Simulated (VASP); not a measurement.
# HPt4 in VASP: relaxation of the atoms with PBEsol

Aim: the relaxation of the atoms of HPt4 with PBEsol.

Program: VASP 6.6.1. These are calculated values, not measurements. Logs are shortened: lines on timing, memory, paths and dates and some standing lists are left out, and cuts for length are marked.

## Step 1: The cell of the first run

The cell holds a slab with vacuum, 5 atoms: a = 2.770 Å, b = 2.770 Å, c = 25.786 Å, α = 90.00°, β = 90.00°, γ = 120.00°.

## Step 2: Relaxation of the atoms, PBEsol

INCAR

```
SYSTEM = HPt4
PREC = Accurate
ENCUT = 520
EDIFF = 1E-7
ISMEAR = 0
SIGMA = 0.1
LREAL = .FALSE.
LASPH = .TRUE.
NELM = 80
ALGO = Normal
ISIF = 2
LWAVE = .FALSE.
LCHARG = .FALSE.
LDIPOL = .TRUE.
IDIPOL = 3
DIPOL = 0.5 0.5 0.500
GGA = PS
IBRION = 2
NSW = 90
EDIFFG = -0.03
```

KPOINTS

```
regular mesh
0
G
  12 12 1
  0 0 0
```

POSCAR

```
HPt4
1.0
    2.7704872837      0.0000000000      0.0000000000
   -1.3852436419      2.3993123686      0.0000000000
    0.0000000000      0.0000000000     25.7862801841
Pt H
4 1
Selective dynamics
Direct
    0.6666666667      0.3333333333      0.3296326550  F F F
    0.3333333333      0.6666666667      0.4173573434  F F F
    0.0000000000      0.0000000000      0.5040837654  T T T
    0.6666666667      0.3333333333      0.5920075958  T T T
    0.6666666667      0.3333333333      0.6571585206  T T T
```

Potentials or basis: VASP PAW PBE potentials, release 64 (Pt, H).

Run with:

```sh
> cat potpaw_PBE.64/Pt/POTCAR potpaw_PBE.64/H/POTCAR > POTCAR
> mpirun -np 1 vasp_std > vasp.out
```

OUTCAR:

```text
SYSTEM = HPt4
   PREC = Accurate
   ENCUT = 520
   EDIFF = 1E-7
   ISMEAR = 0
   LREAL = .FALSE.
   LASPH = .TRUE.
   NELM = 80
   ISIF = 2
   GGA = PS
   IBRION = 2
   NSW = 90
   EDIFFG = -0.03

 ion  position               nearest neighbor table
   1  0.667  0.333  0.330-   2 2.77   2 2.77   2 2.77
   2  0.333  0.667  0.417-   3 2.75   3 2.75   3 2.75   1 2.77   1 2.77   1 2.77
   3  0.000  0.000  0.504-   2 2.75   2 2.75   2 2.75   4 2.77   4 2.77   4 2.77
   4  0.667  0.333  0.592-   5 1.68   3 2.77   3 2.77   3 2.77
   5  0.667  0.333  0.657-   4 1.68

  LATTYP: Found a hexagonal cell.
 ALAT       =     2.7704872837
 C/A-ratio  =     9.3074890962

  Lattice vectors:

 A1 = (   2.7704872837,   0.0000000000,   0.0000000000)
 A2 = (  -1.3852436419,   2.3993123686,   0.0000000000)
 A3 = (   0.0000000000,   0.0000000000,  25.7862801841)

Analysis of symmetry for initial positions (statically):
=====================================================================
 Subroutine PRICEL returns:
 Original cell was already a primitive cell.

 Routine SETGRP: Setting up the symmetry group for a
 hexagonal supercell.

 Subroutine GETGRP returns: Found  6 space group operations
 (whereof  6 operations were pure point group operations)
 out of a pool of 24 trial point group operations.

The static configuration has the point symmetry C_3v.

Analysis of symmetry for dynamics (positions and initial velocities):
=====================================================================
 Subroutine PRICEL returns:
 Original cell was already a primitive cell.

 Routine SETGRP: Setting up the symmetry group for a
 hexagonal supercell.

 Subroutine GETGRP returns: Found  6 space group operations
 (whereof  6 operations were pure point group operations)
 out of a pool of 24 trial point group operations.

The dynamic configuration has the point symmetry C_3v.

Analysis of constrained symmetry for selective dynamics:
=====================================================================
 Subroutine PRICEL returns:
 Original cell was already a primitive cell.

 Routine SETGRP: Setting up the symmetry group for a
 hexagonal supercell.

 Subroutine GETGRP returns: Found  6 space group operations
 (whereof  6 operations were pure point group operations)
 out of a pool of 24 trial point group operations.

The constrained configuration has the point symmetry C_3v.

 Subroutine INISYM returns: Found  6 space group operations
 (whereof  6 operations are pure point group operations),
 and found     1 'primitive' translations

----------------------------------------------------------------------------------------

                                     Primitive cell

  volume of cell :     171.4082

  direct lattice vectors                    reciprocal lattice vectors
     2.770487284  0.000000000  0.000000000     0.360947334  0.208393041  0.000000000
    -1.385243642  2.399312369  0.000000000     0.000000000  0.416786081  0.000000000
     0.000000000  0.000000000 25.786280184     0.000000000  0.000000000  0.038780312

  length of vectors
     2.770487284  2.770487284 25.786280184     0.416786081  0.416786081  0.038780312

  position of ions in fractional coordinates (direct lattice)
     0.666666667  0.333333333  0.329632655
     0.333333333  0.666666667  0.417357343
     0.000000000  0.000000000  0.504083765
     0.666666667  0.333333333  0.592007596
     0.666666667  0.333333333  0.657158521

  ion indices of the primitive-cell ions
   primitive index   ion index
                 1           1
                 2           2
                 3           3
                 4           4
                 5           5

----------------------------------------------------------------------------------------

 KPOINTS: regular mesh

Automatic generation of k-mesh.
 Grid dimensions read from file:
 generate k-points for:   12   12    1

 Generating k-lattice:

  Cartesian coordinates                     Fractional coordinates (reciprocal lattice)
     0.030078945  0.017366087  0.000000000     0.083333333  0.000000000  0.000000000
     0.000000000  0.034732173  0.000000000     0.000000000  0.083333333  0.000000000
     0.000000000  0.000000000  0.038780312     0.000000000  0.000000000  1.000000000

  Length of vectors
     0.034732173  0.034732173  0.038780312

  Shift w.r.t. Gamma in fractional coordinates (k-lattice)
     0.000000000  0.000000000  0.000000000

 Subroutine IBZKPT returns following result:
 ===========================================

 Found     19 irreducible k-points:

 Following reciprocal coordinates:
            Coordinates               Weight
  0.000000  0.000000  0.000000      1.000000
  0.083333  0.000000  0.000000      6.000000
  0.166667 -0.000000  0.000000      6.000000
  0.250000  0.000000  0.000000      6.000000
  0.333333  0.000000  0.000000      6.000000
  0.416667 -0.000000  0.000000      6.000000
[... 11 lines left out ...]
  0.333333  0.250000  0.000000     12.000000
  0.333333  0.333333  0.000000      2.000000
   k-points           NKPTS =     19   k-points in BZ     NKDIM =     19   number of bands    NBANDS=     24
   number of dos      NEDOS =    301   number of ions     NIONS =      5
   total plane-waves  NPLWV = 110592
   dimension x,y,z NGX =    24 NGY =   24 NGZ =  192
   dimension x,y,z NGXF=    48 NGYF=   48 NGZF=  384
   ions per type =               4   1
   NGX,Y,Z   is equivalent  to a cutoff of  14.40, 14.40, 12.38 a.u.
   NGXF,Y,Z  is equivalent  to a cutoff of  28.80, 28.80, 24.76 a.u.
 SYSTEM =  HPt4
   PREC   = accura    normal or accurate (medium, high low for compatibility)
   ISTART =      0    job   : 0-new  1-cont  2-samecut
   ICHARG =      2    charge: 1-file 2-atom 10-const
   ISPIN  =      1    spin polarized calculation?
   LNONCOLLINEAR =      F non collinear calculations
   LSORBIT =      F    spin-orbit coupling
   LASPH  =      T    aspherical Exc in radial PAW
   ENCUT  =  520.0 eV  38.22 Ry    6.18 a.u.   5.15  5.15 47.95*2*pi/ulx,y,z
   NELM   =     80;   NELMIN=  2; NELMDL= -5     # of ELM steps
   EDIFF  = 0.1E-06   stopping-criterion for ELM
   LREAL  =      F    real-space projection
   EDIFFG = -.3E-01   stopping-criterion for IOM
   NSW    =     90    number of steps for IOM
   IBRION =      2    ionic relax: 0-MD 1-quasi-New 2-CG
   NFREE  =      1    steps in history (QN), initial steepest desc. (CG)
   ISIF   =      2    stress and relaxation
   ISYM   =      2    0-nonsym 1-usesym 2-fastsym
   POTIM  = 0.5000    time-step for ionic-motion
   TEBEG  =    0.0;   TEEND  =   0.0 temperature during run
   PSTRESS=    0.0 pullay stress
   NELECT =      41.0000    total number of electrons
   NUPDOWN=      -1.0000    fix difference up-down
   EMIN   =  10.00;   EMAX   =-10.00  energy-range for DOS
   EFERMI =   0.00;   METHOD = LEGACY
   ISMEAR =     0;   SIGMA  =   0.10  broadening in eV -4-tet -1-fermi 0-gaus
   EFERMI_NEDOS =   21; number of points for ismear=-14 and -15
   IALGO  =     38    algorithm
   IMIX   =      4    mixing-type and parameters
     AMIX     =   0.40;   BMIX     =  1.00
     AMIX_MAG =   1.60;   BMIX_MAG =  1.00
  volume/ion in A,a.u.               =      34.28       231.34
  Fermi-wavevector in a.u.,A,eV,Ry     =   1.016231  1.920397 14.051069  1.032724
  Thomas-Fermi vector in A             =   2.149562
   LORBIT       =      0    0 simple, 1 ext, 2 COOP (PROOUT), +10 PAW based schemes
   GGA     = PS    functional components
   LHFCALC =     F    Hartree Fock is set to
   AEXX    =    0.0000 exact exchange contribution
   IVDW    =     0    specifies the selected vdW correction
   LEPSILON=     F    determine dielectric tensor
   LRPA    =     F    only Hartree local field effects (RPA)
 conjugate gradient relaxation of ions
 non-spin polarized calculation
 Gauss-broadening in eV      SIGMA  =   0.10
  energy-cutoff  :      520.00
  volume of cell :      171.41
 maximum number of plane-waves:      4634
 NGX is ok and might be reduce to    24
   NGX = 11   NGY = 11   NGZ = 95

 dipolmoment           0.000000      0.000000      0.023585 electrons x Angstroem

--------------------------------------- Ionic step        1  -------------------------------------------

 number of electron      41.0000003 magnetization

 Free energy of the ion-electron system (eV)
  ---------------------------------------------------
  ext. energy  EPLUGINS =         0.00000000
  ---------------------------------------------------
  free energy    TOTEN  =       -30.01130315 eV

  energy without entropy =      -29.97184124  energy(sigma->0) =      -29.99157220

------------------------ aborting loop because EDIFF is reached ----------------------------------------

  FORCE on cell =-STRESS in cart. coord.  units (eV):
  Direction    XX          YY          ZZ          XY          YZ          ZX
  --------------------------------------------------------------------------------------
  -------------------------------------------------------------------------------------
  Total       -3.7872399     -3.7872399     -1.6516231      0.0000000      0.0000000      0.0000000
  in kB      -35.3998764    -35.3998764    -15.4379589      0.0000000      0.0000000      0.0000000
  external PRESSURE =     -28.7459039 kB  Pullay stress =       0.0000000 kB
[... 98 lines left out ...]
  FREE ENERGIE OF THE ION-ELECTRON SYSTEM (eV)
  ---------------------------------------------------
  free  energy   TOTEN  =       -30.1295701885 eV

  energy  without entropy=      -30.0903417082  energy(sigma->0) =      -30.10995595

[... ionic steps 4 to 7 ...]

--------------------------------------- Ionic step        8  -------------------------------------------

 number of electron      41.0000003 magnetization

------------------------ aborting loop because EDIFF is reached ----------------------------------------

  FORCE on cell =-STRESS in cart. coord.  units (eV):
  Direction    XX          YY          ZZ          XY          YZ          ZX
  --------------------------------------------------------------------------------------
  -------------------------------------------------------------------------------------
  Total       -4.3174500     -4.3174500      0.5169841      0.0000000     -0.0000000     -0.0000000
  in kB      -40.3558270    -40.3558270      4.8323248      0.0000000     -0.0000000     -0.0000000
  external PRESSURE =     -25.2931097 kB  Pullay stress =       0.0000000 kB
[... 63 lines left out ...]
  energy  without entropy=      -30.0943301143  energy(sigma->0) =      -30.11385188

--------------------------------------- Ionic step       10  -------------------------------------------

 number of electron      41.0000003 magnetization

 dipolmoment           0.000000      0.000000     -0.033555 electrons x Angstroem

 Free energy of the ion-electron system (eV)
  ---------------------------------------------------
  ext. energy  EPLUGINS =         0.00000000
  ---------------------------------------------------
  free energy    TOTEN  =       -30.13360755 eV

  energy without entropy =      -30.09453463  energy(sigma->0) =      -30.11407109

 E-fermi :   0.5021     XC(G=0):  -5.6806

 val. band max:        0.4932766546   @ k =   0.3333   0.0833   0.0000
 cond. band min:       0.5063934706   @ k =   0.2500   0.0000   0.0000
 fundamental gap:      0.0131168160
 Fermi energy:         0.5020589407

 k-point     1 :       0.0000    0.0000    0.0000
  band No.  band energies     occupation
      1      -9.2920      2.00000
      2      -8.0759      2.00000
      3      -6.8964      2.00000
      4      -6.6607      2.00000
      5      -5.6136      2.00000
      6      -3.3631      2.00000
[... 502 lines left out ...]
     23       5.3787      0.00000
     24       5.4226      0.00000

------------------------ aborting loop because EDIFF is reached ----------------------------------------

 vacuum level on the upper side and lower side of the slab       (xc-potential included)        -0.454         0.441

  FORCE on cell =-STRESS in cart. coord.  units (eV):
  Direction    XX          YY          ZZ          XY          YZ          ZX
  --------------------------------------------------------------------------------------
  -------------------------------------------------------------------------------------
  Total       -4.3765121     -4.3765121      0.4092665      0.0000000      0.0000000      0.0000000
  in kB      -40.9078887    -40.9078887      3.8254725      0.0000000      0.0000000      0.0000000
  external PRESSURE =     -25.9967683 kB  Pullay stress =       0.0000000 kB

 VOLUME and BASIS-vectors are now :
 -----------------------------------------------------------------------------
  energy-cutoff  :      520.00
  volume of cell :      171.41
      direct lattice vectors                 reciprocal lattice vectors
     2.770487284  0.000000000  0.000000000     0.360947334  0.208393041  0.000000000
    -1.385243642  2.399312369  0.000000000     0.000000000  0.416786081  0.000000000
     0.000000000  0.000000000 25.786280184     0.000000000  0.000000000  0.038780312
[... 11 lines left out ...]
  FREE ENERGIE OF THE ION-ELECTRON SYSTEM (eV)
  ---------------------------------------------------
  free  energy   TOTEN  =       -30.1336075469 eV

  energy  without entropy=      -30.0945346349  energy(sigma->0) =      -30.11407109

 reached required accuracy - stopping structural energy minimisation

 vacuum level on the upper side and lower side of the slab         5.422         6.336
```

Wall time 13 min (1 thread of AMD EPYC 7R43 (Zen 3), shared host); peak memory 0.32 GiB.

What came out:

- Free energy: -30.1336 eV
- Energy gained by relaxing: 24.5 meV/atom
- Ionic steps: 10

The path:
| step | energy change (eV) | largest force on free atoms (eV/Å) | pressure (GPa) |
| --- | --- | --- | --- |
| 1 | 0.0000 | 1.8734 | -2.87 |
| 2 | -0.0939 | 1.1097 | -2.20 |
| 3 | -0.1183 | 0.3089 | -2.51 |
| 4 | -0.1182 | 0.3139 | -2.50 |
| 5 | -0.1213 | 0.1272 | -2.50 |
| 6 | -0.1218 | 0.0962 | -2.50 |
| 7 | -0.1219 | 0.0998 | -2.55 |
| 8 | -0.1220 | 0.0429 | -2.53 |
| 9 | -0.1221 | 0.0385 | -2.55 |
| 10 | -0.1223 | 0.0268 | -2.60 |

Final structure:
```yaml
crystal:
  lattice:
    - [2.77049, 0.00000, 0.00000]
    - [-1.38524, 2.39931, 0.00000]
    - [0.00000, 0.00000, 25.78628]
  atoms:
    - { symbol: Pt, position: [0.66667, 0.33333, 0.32963] }
    - { symbol: Pt, position: [0.33333, 0.66667, 0.41736] }
    - { symbol: Pt, position: [0.00000, 0.00000, 0.50505] }
    - { symbol: Pt, position: [0.66667, 0.33333, 0.59474] }
    - { symbol: H, position: [0.66667, 0.33333, 0.65509] }
```

Caveat: the highest band isn't always empty, so the run may have too few bands; the PAW data sets were made with another functional, which shifts forces and pressure a little; spin-orbit coupling is left out, which moves the levels of the heavy elements.

A second look at the settings:

The output of the VASP run above holds a warning:

```
Your highest band is occupied at some k-points! Unless you are
performing a calculation for an insulator or semiconductor, without
unoccupied bands, you have included TOO FEW BANDS!! Please increase
the parameter NBANDS in file INCAR to ensure that the highest band
is unoccupied at all k-points. It is always recommended to include
a few unoccupied bands to accelerate the convergence of
molecular-dynamics runs (even for insulators or semiconductors),
since the presence of unoccupied bands improves wavefunction
prediction and helps to suppress 'band-crossings'.
```

With 24 bands the highest one wasn't always empty. A run without an empty band can't tell whether further states should be occupied, and if they should, its results are off.

So the calculation was run again with this line in the INCAR, and nothing else changed:

```
NBANDS = 34
```

The warning no longer appears.

|  | first run | second run |
| --- | --- | --- |
| energy per atom, σ → 0 (eV) | -6.0228 | -6.0228 |
| pressure (GPa) | -2.60 | -2.60 |

Here the values hardly move, which could only be known by checking.

Both runs used VASP 6.6.1, the later one in a build with local bug fixes. The second took 17 min on one core of an Intel Xeon Platinum 8375C, on a shared host.
